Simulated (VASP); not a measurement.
A run of VASP 6.6.1:

The input INCAR:

```
PREC = Accurate
ENCUT = 600
EDIFF = 1E-6
ISMEAR = 0
SIGMA = 0.1
LREAL = F
LASPH = T
NELM = 120
ALGO = Normal
ISIF = 2
LWAVE = F
LCHARG = T
GGA = PE
LELF = T
LVHAR = T
NBANDS = 22
GGA_COMPAT = F
```

File KPOINTS:

```
Automatic mesh
0
Gamma
  6 6 6
```

File POSCAR:

```
MgSi2N2
1.0
    2.9475596534      1.7017743594      3.4427595529
   -2.9475596534      1.7017743594      3.4427595529
    0.0000000000     -3.4035487187      3.4427595529
Mg Si N
1 2 2
Direct
    0.0000000000      0.0000000000      0.0000000000
    0.6562974751      0.6562974751      0.6562974751
    0.3437025249      0.3437025249      0.3437025249
    0.1894126348      0.1894126348      0.1894126348
    0.8105873652      0.8105873652      0.8105873652
```

Potentials or basis: VASP PAW PBE potentials, release 64 (Mg_sv, Si, N).

The run is started by

```bash
$ cat potpaw_PBE.64/Mg_sv/POTCAR potpaw_PBE.64/Si/POTCAR potpaw_PBE.64/N/POTCAR > POTCAR
$ mpirun -np 1 vasp_std > vasp.out
```

Hardware: 1 thread of AMD EPYC 7R43 64-Core Processor (Zen 3) (shared host).

**Question.** How long does it take, and how much memory?

**Answer.** Run time: 2.3 min on 1 thread of AMD EPYC 7R43 64-Core Processor (Zen 3), on a shared host, peak memory 0.23 GiB. Counts: scf iterations 15, k points 32.

A closer look at the VASP input:

A setting needs another look in the VASP run above. ENCUT = 600 eV leaves little margin over the default cutoff (ENMAX) of the Mg_sv potential. An incomplete basis shows most in the stress, where it acts as a false pressure (Pulay stress), and so also in a relaxed cell. The usual choice for stresses is about 1.3 times the largest ENMAX.

So the calculation was run again with this line in the INCAR, and nothing else changed:

```
ENCUT = 650
```

|  | first run | second run |
| --- | --- | --- |
| pressure (GPa) | 0.36 | 0.28 |

Here the changes are small in absolute terms, which could only be known by checking.

Both runs used VASP 6.6.1, the later one in a build with local bug fixes that don't change this comparison. The second took 49 s on one core of an Intel Xeon 6975P-C, on a shared host.
